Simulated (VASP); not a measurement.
## LiNbO3: G0W0 quasiparticle levels with PBE

LiNbO3:

```xyz
5
Lattice="3.9332 0.0000 0.0000 0.0000 3.9332 0.0000 0.0000 0.0000 3.9332" Properties=species:S:1:pos:R:3 pbc="T T T"
Li    0.0000    0.0000    0.0000
Nb    1.9666    1.9666    1.9666
O     1.9666    1.9666    0.0000
O     1.9666    0.0000    1.9666
O     0.0000    1.9666    1.9666
```

```json
{
 "Program": "VASP 6.6.1",
 "Task": "G0W0 quasiparticle levels",
 "Functional": "PBE",
 "Potentials or basis": "VASP PAW PBE potentials, release 64 (Li_GW, Nb_sv_GW, O_GW)",
 "Cutoff": "500 eV",
 "k mesh": "6 × 6 × 6",
 "Occupations": "gaussian, width 0.01 eV",
 "Spin": "no spin polarisation",
 "Dipole correction": "no",
 "GW scheme": "G0W0",
 "GW iterations": "1",
 "Cutoff of the response function": "150",
 "Frequency points": "48",
 "Empty bands": "80",
 "Further INCAR settings": "ALGO = EVGW0; EDIFF = 1e-08; NBANDS = 96"
}
```

```yaml
Quasiparticle_gap: 3.07 eV
Least_direct_quasiparticle_gap: 3.90 eV
Band_gap_of_the_starting_levels_on_the_mesh: 1.73 eV
Least_direct_gap_of_the_starting_levels_on_the_mesh: 2.52 eV
```

Run time: 80 min on 1 thread of Intel Xeon 8259CL, on a shared host, peak memory 1.2 GiB.

Caveat: screening cutoff and mesh are small and nothing is extrapolated, so the quasiparticle values aren't converged.

The run was launched with:

```sh
cat potpaw_PBE.64/Li_GW/POTCAR potpaw_PBE.64/Nb_sv_GW/POTCAR potpaw_PBE.64/O_GW/POTCAR > POTCAR
cp INCAR.step1 INCAR
mpirun -np 1 vasp_std > vasp.out
cp INCAR.step2 INCAR
mpirun -np 1 vasp_std > vasp.out
cp INCAR.step3 INCAR
mpirun -np 1 vasp_std > vasp.out
```

Follow-up:

There is a warning in the output of the VASP run above:

```
Automatic setting of frequency mesh for GW failed. Frequency mesh
properly not suitable for determining QP energies. Consider
increasing number of kpoints.
```

The frequency grid, with NOMEGA = 48 and OMEGAMAX left to VASP, is too coarse for a Kohn–Sham gap of 1.73 eV. The warning speaks of k-points, but it appears when OMEGAMAX/NOMEGA is more than about half the Kohn–Sham gap, and a denser frequency grid ends it on the same k mesh.

The run was repeated with these lines in the INCAR, and nothing else changed:

```
NOMEGA = 96
OMEGAMAX = 30
```

The warning no longer appears. A third run, with NOMEGA = 192, tests whether that is enough.

|  | first run | second run | third run |
| --- | --- | --- | --- |
| quasiparticle gap (eV) | 3.07 | 2.91 | 2.89 |
| least direct quasiparticle gap (eV) | 3.90 | 3.74 | 3.72 |

The coarse grid made the gap 0.16 eV wider than the second run's. Refining further moves it by only 0.02 eV, so about 2.89 eV is the value to keep from these settings. The k mesh, the bands and the response cutoff are unchanged, so this says nothing about their convergence.

All runs used VASP 6.6.1, the later ones in a build with local bug fixes that don't change this comparison. The second took 43 min on one core of an Intel Xeon 6975P-C, on a shared host.
